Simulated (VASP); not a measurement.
# MgSi2N2 (R-3m) in VASP: a series of runs

MgSi2N2 is run at these levels: PBE; tasks: single point.

Everything below comes from runs of VASP 6.6.1. Logs are shortened: lines on timing, memory, paths and dates and some standing lists are left out, and cuts for length are marked.

**1. The cell of the first run**

It takes space group R-3m (No. 166, trigonal). The conventional cell has a = 6.075 Å, b = 6.075 Å, c = 10.431 Å, α = 90.00°, β = 90.00°, γ = 120.00°. Within 2.6 Å of Mg (site symmetry -3m) lie 2 N at 1.95 Å. Si (site symmetry 3m) has 1 N at 1.59 Å within 2.1 Å. N (site symmetry 3m) has 1 Si at 1.59 Å and 1 Mg at 1.95 Å within 2.1 Å.

**2. Single point, PBE**

File INCAR:

```
SYSTEM = MgSi2N2
PREC = Accurate ; ENCUT = 600
EDIFF = 1E-6 ; ISMEAR = 0
SIGMA = 0.02 ; LREAL = .FALSE.
LASPH = .TRUE. ; NELM = 120
ALGO = Normal ; ISIF = 2
LWAVE = .FALSE. ; LCHARG = .TRUE.
GGA = PE ; LELF = .TRUE.
LVHAR = .TRUE. ; NBANDS = 22
GGA_COMPAT = .FALSE.
```

File KPOINTS:

```
regular mesh
0
G
  6 6 6
  0 0 0
```

File POSCAR:

```
MgSi2N2
1.0
    3.0374484125      1.7536716586      3.4770111083
   -3.0374484125      1.7536716586      3.4770111083
    0.0000000000     -3.5073433172      3.4770111083
Mg Si N
1 2 2
Direct
    0.0000000000      0.0000000000      0.0000000000
    0.6605986425      0.6605986425      0.6605986425
    0.3394013575      0.3394013575      0.3394013575
    0.1868715912      0.1868715912      0.1868715912
    0.8131284088      0.8131284088      0.8131284088
```

Potentials or basis: VASP PAW PBE potentials, release 64 (Mg_sv, Si, N).

Run with:

```console
$ cat potpaw_PBE.64/Mg_sv/POTCAR potpaw_PBE.64/Si/POTCAR potpaw_PBE.64/N/POTCAR > POTCAR
$ mpirun -np 1 vasp_std > vasp.out
```

OUTCAR:

```text
SYSTEM = MgSi2N2
   PREC = Accurate
   ENCUT = 600
   EDIFF = 1E-6
   ISMEAR = 0
   LREAL = .FALSE.
   LASPH = .TRUE.
   NELM = 120
   ISIF = 2
   GGA = PE

 ion  position               nearest neighbor table
   1  0.000  0.000  0.000-   4 1.95   5 1.95
   2  0.661  0.661  0.661-   5 1.59
   3  0.339  0.339  0.339-   4 1.59
   4  0.187  0.187  0.187-   3 1.59   1 1.95
   5  0.813  0.813  0.813-   2 1.59   1 1.95

  LATTYP: Found a trigonal (rhomboedric) cell.
 ALAT       =     4.9387309495
 COS(alpha) =     0.2434858038

  Lattice vectors:

 A1 = (   3.0374484125,   1.7536716586,   3.4770111083)
 A2 = (  -3.0374484125,   1.7536716586,   3.4770111083)
 A3 = (   0.0000000000,  -3.5073433172,   3.4770111083)

Analysis of symmetry for initial positions (statically):
=====================================================================
 Subroutine PRICEL returns:
 Original cell was already a primitive cell.

 Routine SETGRP: Setting up the symmetry group for a
 trigonal (rhombohedral) supercell.

 Subroutine GETGRP returns: Found 12 space group operations
 (whereof 12 operations were pure point group operations)
 out of a pool of 12 trial point group operations.

The static configuration has the point symmetry D_3d.

Analysis of symmetry for dynamics (positions and initial velocities):
=====================================================================
 Subroutine PRICEL returns:
 Original cell was already a primitive cell.

 Routine SETGRP: Setting up the symmetry group for a
 trigonal (rhombohedral) supercell.

 Subroutine GETGRP returns: Found 12 space group operations
 (whereof 12 operations were pure point group operations)
 out of a pool of 12 trial point group operations.

The dynamic configuration has the point symmetry D_3d.

 Subroutine INISYM returns: Found 12 space group operations
 (whereof 12 operations are pure point group operations),
 and found     1 'primitive' translations

----------------------------------------------------------------------------------------

                                     Primitive cell

  volume of cell :     111.1257

  direct lattice vectors                    reciprocal lattice vectors
     3.037448412  1.753671659  3.477011108     0.164611849  0.095038695  0.095867779
    -3.037448412  1.753671659  3.477011108    -0.164611849  0.095038695  0.095867779
     0.000000000 -3.507343317  3.477011108     0.000000000 -0.190077391  0.095867779

  length of vectors
     4.938730950  4.938730950  4.938730950     0.212885053  0.212885053  0.212885053

  position of ions in fractional coordinates (direct lattice)
     0.000000000  0.000000000  0.000000000
     0.660598642  0.660598642  0.660598642
     0.339401358  0.339401358  0.339401358
     0.186871591  0.186871591  0.186871591
     0.813128409  0.813128409  0.813128409

  ion indices of the primitive-cell ions
   primitive index   ion index
                 1           1
                 2           2
                 3           3
                 4           4
                 5           5

----------------------------------------------------------------------------------------

 KPOINTS: regular mesh

Automatic generation of k-mesh.
 Grid dimensions read from file:
 generate k-points for:    6    6    6

 Generating k-lattice:

  Cartesian coordinates                     Fractional coordinates (reciprocal lattice)
     0.027435308  0.015839783  0.015977963     0.166666667 -0.000000000  0.000000000
    -0.027435308  0.015839783  0.015977963    -0.000000000  0.166666667  0.000000000
     0.000000000 -0.031679565  0.015977963     0.000000000  0.000000000  0.166666667

  Length of vectors
     0.035480842  0.035480842  0.035480842

  Shift w.r.t. Gamma in fractional coordinates (k-lattice)
     0.000000000  0.000000000  0.000000000

 Subroutine IBZKPT returns following result:
 ===========================================

 Found     32 irreducible k-points:

 Following reciprocal coordinates:
            Coordinates               Weight
  0.000000  0.000000  0.000000      1.000000
  0.166667 -0.000000 -0.000000      6.000000
  0.333333 -0.000000 -0.000000      6.000000
  0.500000 -0.000000 -0.000000      3.000000
  0.166667  0.166667 -0.000000      6.000000
  0.333333  0.166667 -0.000000     12.000000
[... 16 lines left out ...]
  0.500000  0.500000  0.166667      6.000000
 -0.333333  0.500000  0.166667     12.000000
 [... further k-points ...]
   k-points           NKPTS =     32   k-points in BZ     NKDIM =     32   number of bands    NBANDS=     22
   number of dos      NEDOS =    301   number of ions     NIONS =      5
   total plane-waves  NPLWV =  64000
   dimension x,y,z NGX =    40 NGY =   40 NGZ =   40
   dimension x,y,z NGXF=    80 NGYF=   80 NGZF=   80
   ions per type =               1   2   2
   NGX,Y,Z   is equivalent  to a cutoff of  13.46, 13.46, 13.46 a.u.
   NGXF,Y,Z  is equivalent  to a cutoff of  26.93, 26.93, 26.93 a.u.
 SYSTEM =  MgSi2N2
   PREC   = accura    normal or accurate (medium, high low for compatibility)
   ISTART =      0    job   : 0-new  1-cont  2-samecut
   ICHARG =      2    charge: 1-file 2-atom 10-const
   ISPIN  =      1    spin polarized calculation?
   LNONCOLLINEAR =      F non collinear calculations
   LSORBIT =      F    spin-orbit coupling
   LASPH  =      T    aspherical Exc in radial PAW
   ENCUT  =  600.0 eV  44.10 Ry    6.64 a.u.   9.86  9.86  9.86*2*pi/ulx,y,z
   NELM   =    120;   NELMIN=  2; NELMDL= -5     # of ELM steps
   EDIFF  = 0.1E-05   stopping-criterion for ELM
   LREAL  =      F    real-space projection
   EDIFFG = 0.1E-04   stopping-criterion for IOM
   NSW    =      0    number of steps for IOM
   IBRION =     -1    ionic relax: 0-MD 1-quasi-New 2-CG
   NFREE  =      0    steps in history (QN), initial steepest desc. (CG)
   ISIF   =      2    stress and relaxation
   ISYM   =      2    0-nonsym 1-usesym 2-fastsym
   POTIM  = 0.5000    time-step for ionic-motion
   TEBEG  =    0.0;   TEEND  =   0.0 temperature during run
   PSTRESS=    0.0 pullay stress
   NELECT =      28.0000    total number of electrons
   NUPDOWN=      -1.0000    fix difference up-down
   EMIN   =  10.00;   EMAX   =-10.00  energy-range for DOS
   EFERMI =   0.00;   METHOD = LEGACY
   ISMEAR =     0;   SIGMA  =   0.02  broadening in eV -4-tet -1-fermi 0-gaus
   EFERMI_NEDOS =   21; number of points for ismear=-14 and -15
   IALGO  =     38    algorithm
   IMIX   =      4    mixing-type and parameters
     AMIX     =   0.40;   BMIX     =  1.00
     AMIX_MAG =   1.60;   BMIX_MAG =  1.00
  volume/ion in A,a.u.               =      22.23       149.98
  Fermi-wavevector in a.u.,A,eV,Ry     =   1.034005  1.953986 14.546893  1.069166
  Thomas-Fermi vector in A             =   2.168279
   LORBIT       =      0    0 simple, 1 ext, 2 COOP (PROOUT), +10 PAW based schemes
   GGA     = PE    functional components
   LHFCALC =     F    Hartree Fock is set to
   AEXX    =    0.0000 exact exchange contribution
   IVDW    =     0    specifies the selected vdW correction
   LEPSILON=     F    determine dielectric tensor
   LRPA    =     F    only Hartree local field effects (RPA)
 non-spin polarized calculation
 Gauss-broadening in eV      SIGMA  =   0.02
  energy-cutoff  :      600.00
  volume of cell :      111.13
 maximum number of plane-waves:      3725
   NGX = 19   NGY = 19   NGZ = 19

 number of electron      28.0000005 magnetization

 Free energy of the ion-electron system (eV)
  ---------------------------------------------------
  ext. energy  EPLUGINS =         0.00000000
  ---------------------------------------------------
  free energy    TOTEN  =       -26.44264935 eV

  energy without entropy =      -26.44264935  energy(sigma->0) =      -26.44264935

 E-fermi :   0.7043     XC(G=0):  -8.0775

 val. band max:        0.5304813157   @ k =   0.0000   0.0000   0.0000
 cond. band min:       2.3709334068   @ k =   0.5000  -0.0000  -0.0000
 fundamental gap:      1.8404520912
 Fermi energy:         0.7042989374

 k-point     1 :       0.0000    0.0000    0.0000
  band No.  band energies     occupation
      1     -73.9204      2.00000
      2     -40.7706      2.00000
      3     -40.7706      2.00000
      4     -40.5212      2.00000
      5     -12.6899      2.00000
      6     -12.2292      2.00000
[... 14 lines left out ...]
     21       8.6150      0.00000
     22       9.0440      0.00000

 k-point     2 :       0.1667   -0.0000   -0.0000
  band No.  band energies     occupation
      1     -73.9204      2.00000
      2     -40.7706      2.00000
      3     -40.7706      2.00000
      4     -40.5212      2.00000
      5     -12.6557      2.00000
      6     -12.2526      2.00000
[... 14 lines left out ...]
     21       8.4833      0.00000
     22       9.0182      0.00000

 k-point     3 :       0.3333   -0.0000   -0.0000
  band No.  band energies     occupation
      1     -73.9204      2.00000
      2     -40.7707      2.00000
      3     -40.7706      2.00000
      4     -40.5212      2.00000
      5     -12.5675      2.00000
      6     -12.3192      2.00000
[... 14 lines left out ...]
     21       7.9388      0.00000
     22       8.8237      0.00000
[... 476 lines left out ...]
 k-point    23 :       0.5000    0.5000    0.1667
  band No.  band energies     occupation
      1     -73.9204      2.00000
      2     -40.7707      2.00000
      3     -40.7707      2.00000
      4     -40.5213      2.00000
      5     -12.4314      2.00000
      6     -12.3757      2.00000
[... 14 lines left out ...]
     21       7.7328      0.00000
     22       8.2240      0.00000

 k-point    24 :      -0.3333    0.5000    0.1667
  band No.  band energies     occupation
      1     -73.9204      2.00000
      2     -40.7707      2.00000
      3     -40.7707      2.00000
      4     -40.5213      2.00000
      5     -12.4260      2.00000
      6     -12.3933      2.00000
[... 14 lines left out ...]
     21       8.0818      0.00000
     22       8.5409      0.00000

 [... further k-points ...]

------------------------ aborting loop because EDIFF is reached ----------------------------------------

  FORCE on cell =-STRESS in cart. coord.  units (eV):
  Direction    XX          YY          ZZ          XY          YZ          ZX
  --------------------------------------------------------------------------------------
  -------------------------------------------------------------------------------------
  Total       -0.0797082     -0.0797082      0.2642341     -0.0000000      0.0000000      0.0000000
  in kB       -1.1492093     -1.1492093      3.8096480     -0.0000000      0.0000000      0.0000000
  external PRESSURE =       0.5037431 kB  Pullay stress =       0.0000000 kB

 VOLUME and BASIS-vectors are now :
 -----------------------------------------------------------------------------
  energy-cutoff  :      600.00
  volume of cell :      111.13
      direct lattice vectors                 reciprocal lattice vectors
     3.037448412  1.753671659  3.477011108     0.164611849  0.095038695  0.095867779
    -3.037448412  1.753671659  3.477011108    -0.164611849  0.095038695  0.095867779
     0.000000000 -3.507343317  3.477011108     0.000000000 -0.190077391  0.095867779

 POSITION                                       TOTAL-FORCE (eV/Angst)
 -----------------------------------------------------------------------------------
      0.00000      0.00000      0.00000         0.000000     -0.000000      0.000000
      0.00000      0.00000      6.89073         0.000000      0.000000     -0.070844
      0.00000      0.00000      3.54031         0.000000     -0.000000      0.070844
      0.00000      0.00000      1.94926         0.000000     -0.000000     -0.039636
      0.00000      0.00000      8.48177         0.000000     -0.000000      0.039636
 -----------------------------------------------------------------------------------
    total drift:                               -0.000000      0.000000     -0.000000

  FREE ENERGIE OF THE ION-ELECTRON SYSTEM (eV)
  ---------------------------------------------------
  free  energy   TOTEN  =       -26.4426493486 eV

  energy  without entropy=      -26.4426493486  energy(sigma->0) =      -26.44264935
```

Run time: 98 s. Hardware: 1 thread of AMD EPYC 9R14 (Zen 4), shared host; peak memory 0.24 GiB.

What came out:

* Free energy: -26.4426 eV
* Pressure: 0.1 GPa
* Largest force: 0.071 eV/Å
* Band gap on the k mesh: 1.84 eV, indirect (least direct gap 1.89 eV)

Forces in eV/Å, atoms in the order of the input:
```
Mg   0.000  0.000  0.000
Si   0.000  0.000 -0.071
Si   0.000  0.000  0.071
N    0.000  0.000 -0.040
N    0.000  0.000  0.040
```

Levels at points of the mesh, in eV from the valence-band top:
```tsv
k point	band 11	band 12	band 13	band 14	band 15	band 16	band 17	band 18
(0.00, 0.00, 0.00)	-1.74	-0.28	-0.28	0.00	1.96	1.96	2.84	2.84
(0.50, 0.00, 0.00)	-1.15	-1.04	-0.64	-0.19	1.84	2.60	3.51	4.38
(0.50, 0.50, 0.00)	-1.18	-0.77	-0.55	-0.37	2.50	3.02	3.03	4.89
(0.50, 0.50, 0.50)	-1.61	-1.61	-1.38	-0.47	2.92	2.92	4.53	4.53
```

Caveat: the cutoff is under 1.25 times the usual one of these potentials, so pressure, stress and relaxed cells hold a basis-set (Pulay) error. A k mesh can miss the band edges.

**3. Single point, PBE**

This run uses another cell than the first one, of 20.72 Å³/atom, 0.932 times its volume.

File INCAR:

```
PREC = Accurate
ENCUT = 600
EDIFF = 1E-6
ISMEAR = 0
SIGMA = 0.1
LREAL = F
LASPH = T
NELM = 120
ALGO = Normal
ISIF = 2
LWAVE = F
LCHARG = T
GGA = PE
LELF = T
LVHAR = T
NBANDS = 22
GGA_COMPAT = F
```

File KPOINTS:

```
Automatic mesh
0
Gamma
  6 6 6
```

File POSCAR:

```
MgSi2N2
1.0
    2.9475596534      1.7017743594      3.4427595529
   -2.9475596534      1.7017743594      3.4427595529
    0.0000000000     -3.4035487187      3.4427595529
Mg Si N
1 2 2
Direct
    0.0000000000      0.0000000000      0.0000000000
    0.6562974751      0.6562974751      0.6562974751
    0.3437025249      0.3437025249      0.3437025249
    0.1894126348      0.1894126348      0.1894126348
    0.8105873652      0.8105873652      0.8105873652
```

Potentials or basis: VASP PAW PBE potentials, release 64 (Mg_sv, Si, N).

Run with:

```console
$ cat potpaw_PBE.64/Mg_sv/POTCAR potpaw_PBE.64/Si/POTCAR potpaw_PBE.64/N/POTCAR > POTCAR
$ mpirun -np 1 vasp_std > vasp.out
```

Wall time 2.3 min (1 thread of AMD EPYC 7R43 (Zen 3), shared host); peak memory 0.23 GiB.

The run converged. Its results:

- Free energy: -26.4360 eV
- Pressure: 0.4 GPa
- Largest force: 0.079 eV/Å
- Band gap on the k mesh: 1.65 eV, indirect (least direct gap 1.68 eV)

Forces in eV/Å, atoms in the order of the input:
```
Mg   0.000  0.000  0.000
Si   0.000  0.000 -0.079
Si   0.000  0.000  0.079
N    0.000  0.000 -0.062
N    0.000  0.000  0.062
```

Stress tensor (GPa, compression positive):
```
0.17 0.00 0.00
0.00 0.17 0.00
0.00 0.00 0.73
```

Levels at points of the mesh, in eV from the valence-band top:
```
           k point  band 12  band 13  band 14  band 15  band 16  band 17
(0.00, 0.00, 0.00)    -0.35    -0.35     0.00     1.68     1.68     2.67
(0.50, 0.00, 0.00)    -1.28    -0.74    -0.18     1.71     2.51     3.30
(0.50, 0.50, 0.00)    -0.88    -0.62    -0.44     2.31     2.92     2.93
(0.50, 0.50, 0.50)    -1.87    -1.59    -0.46     2.87     2.87     4.38
```

Caveat: the cutoff is under 1.25 times the usual one of these potentials, so pressure, stress and relaxed cells hold a basis-set (Pulay) error.

**4. Single point, PBE**

File INCAR:

```
ALGO     = Normal         # electronic algorithm
EDIFF    = 1E-6           # SCF threshold, eV
ENCUT    = 600            # plane-wave cutoff, eV
GGA      = PE             # functional
GGA_COMPAT= F            
ISIF     = 2              # what is computed and relaxed
ISMEAR   = 0              # smearing method
LASPH    = T              # aspherical terms in the spheres
LCHARG   = T              # write CHGCAR
LELF     = T              # ELF
LREAL    = F              # projectors in reciprocal space
LVHAR    = T            
LWAVE    = F              # write WAVECAR
NBANDS   = 22             # bands
NELM     = 120            # most SCF steps
PREC     = Accurate       # precision mode
SIGMA    = 0.02           # smearing width, eV
```

File KPOINTS:

```
k-points
0
Gamma
  6 6 6
```

File POSCAR:

```
MgSi2N2
1.0
    3.0374484125      1.7536716586      3.4770111083
   -3.0374484125      1.7536716586      3.4770111083
    0.0000000000     -3.5073433172      3.4770111083
Mg Si N
1 2 2
Direct
    0.0000000000      0.0000000000      0.0000000000
    0.6605986425      0.6605986425      0.6605986425
    0.3394013575      0.3394013575      0.3394013575
    0.1868715912      0.1868715912      0.1868715912
    0.8131284088      0.8131284088      0.8131284088
```

Run with:

```console
$ cat potpaw_PBE.64/Mg_sv/POTCAR potpaw_PBE.64/Si/POTCAR potpaw_PBE.64/N/POTCAR > POTCAR
$ mpirun -np 1 vasp_std > vasp.out
```

Run time: 50 s. Hardware: 1 thread of Intel Xeon 6975P-C (Granite Rapids), shared host; peak memory 0.27 GiB.

It converged, with:

```yaml
Free_energy: -26.4426 eV
Pressure: 0.1 GPa
Largest_force: 0.071 eV/Å
Band_gap_on_the_k_mesh: 1.84 eV, indirect (least direct gap 1.89 eV)
```

Forces in eV/Å, atoms in the order of the input:
```
Mg   0.000  0.000  0.000
Si   0.000  0.000 -0.071
Si   0.000  0.000  0.071
N    0.000  0.000 -0.040
N    0.000  0.000  0.040
```

Stress tensor (GPa, compression positive):
```
-0.11  0.00  0.00
 0.00 -0.11  0.00
 0.00  0.00  0.38
```

Levels at points of the mesh, in eV from the valence-band top:
```tsv
k point	band 12	band 13	band 14	band 15	band 16	band 17
(0.00, 0.00, 0.00)	-0.28	-0.28	0.00	1.96	1.96	2.84
(0.50, 0.00, 0.00)	-1.04	-0.64	-0.19	1.84	2.60	3.51
(0.50, 0.50, 0.00)	-0.77	-0.55	-0.37	2.50	3.02	3.03
(0.50, 0.50, 0.50)	-1.61	-1.38	-0.47	2.92	2.92	4.53
```

Caveat: the cutoff is under 1.25 times the usual one of these potentials, so pressure, stress and relaxed cells hold a basis-set (Pulay) error.

Checking the settings:

A setting needs another look in the VASP runs behind these results. With these potentials the plane-wave cutoff is too low for an accurate stress. An incomplete basis shows most in the stress, where it acts as a false pressure (Pulay stress), and so also in a relaxed cell. The usual choice for stresses is about 1.3 times the largest ENMAX.

The runs in the next table were repeated with the change shown and all else as before.

| run | change | quantity | first run | second run |
| --- | --- | --- | --- | --- |
| MgSi2N2, PBE, 6×6×6 mesh, Mg_sv, input cell of 22.23 Å³ per atom | ENCUT 600 → 650 | pressure (GPa) | 0.05 | -0.03 |
| MgSi2N2, PBE, 6×6×6 mesh, Mg_sv, input cell of 20.72 Å³ per atom | ENCUT 600 → 650 | largest force on an atom (eV/Å) | 0.079 | 0.080 |

The changes in the table are small in absolute terms, which could only be known by checking.

All runs used VASP 6.6.1, the later ones in a build with local bug fixes that don't change this comparison. The second runs took 45 s to 49 s each on one core of an Intel Xeon, on a shared host.
